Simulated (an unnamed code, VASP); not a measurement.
## S: VASP beside the unnamed code

```
S
1.0
     0.00000    4.21730   -2.98137
     3.65229   -2.10865   -2.98137
    -3.65229   -2.10865   -2.98137
S
8
Cartesian
  0.0000 0.0000 -2.2360
  0.0000 2.1086 -3.7267
  1.8261 -1.0543 -3.7267
  1.8261 1.0543 -5.2174
  -1.8261 -1.0543 -3.7267
  -1.8261 1.0543 -5.2174
  0.0000 -2.1086 -5.2174
  0.0000 0.0000 -6.7081
```

Alike in both runs: task relaxation of cell and atoms; functional PBE; k mesh 6 × 6 × 6; occupations gaussian, width 0.1 eV; no spin polarisation.

|  | VASP | unnamed code |
| --- | --- | --- |
| version | VASP 6.6.1 | unnamed code |
| potentials or method | VASP PAW PBE potentials, release 64 (S), cutoff 600 eV | scalar-relativistic, plane waves, PAW |
| valence electrons in the cell | 48 | 48 |

|  | VASP | unnamed code | unnamed code less VASP |
| --- | --- | --- | --- |
| gap on the k mesh at the Fermi level, each at its own relaxed structure (eV) | none | none | - |
| relaxed volume (Å³/atom) | 17.26 | 17.27 | +0.017 |
| relaxed cell length with the largest relative difference (Å) | 5.168 | 5.170 | +0.0017 |

A gap of «none» marks a metal or a gap that the smearing closes.

Noted on VASP's run: too few bands were computed for a metal, which may touch its energy and stress.

Time and hardware:

|  | VASP | unnamed code |
| --- | --- | --- |
| wall time | not given | 42 s |
| run on | 1 core | 1 thread |
| processor | virtual AMD Turin | AMD EPYC 7R43 (Zen 3) |
| launch command | `mpirun -np 1 vasp_std > vasp.out` | `dft run input.yaml --threads 1 --pin off --max-ram 2560MiB --backend cpu --events-out ev --progress --plain --runs-dir out` |

Each run was timed once on a host shared with other jobs, which can slow it. The unnamed code's time covers its whole relaxation, of 3 steps. The unnamed code was a development build. These times show the scale of the cost.

Checking the settings:

There is a warning in the output of the VASP run above:

```
Your highest band is occupied at some k-points! Unless you are
performing a calculation for an insulator or semiconductor, without
unoccupied bands, you have included TOO FEW BANDS!! Please increase
the parameter NBANDS in file INCAR to ensure that the highest band
is unoccupied at all k-points. It is always recommended to include
a few unoccupied bands to accelerate the convergence of
molecular-dynamics runs (even for insulators or semiconductors),
since the presence of unoccupied bands improves wavefunction
prediction and helps to suppress 'band-crossings'.
```

With 29 bands the highest one wasn't always empty. A run without an empty band can't tell whether further states should be occupied, and if they should, its results are off.

So the calculation was run again with this line in the INCAR, all else as before:

```
NBANDS = 41
```

The warning no longer appears.

|  | first run | second run |
| --- | --- | --- |
| energy per atom, σ → 0 (eV) | -3.4966 | -3.5056 |
| relaxed volume per atom (Å³) | 17.26 | 17.27 |
| relaxed length of the first cell vector (Å) | 5.168 | 5.170 |

With the change the energy per atom falls by 0.0090 eV. As far as this setting goes, the second run's values are the better ones. The other settings and the input cell are as before, and weren't tested.

Both runs used VASP 6.6.1, the later one in a build with local bug fixes that don't change this comparison.
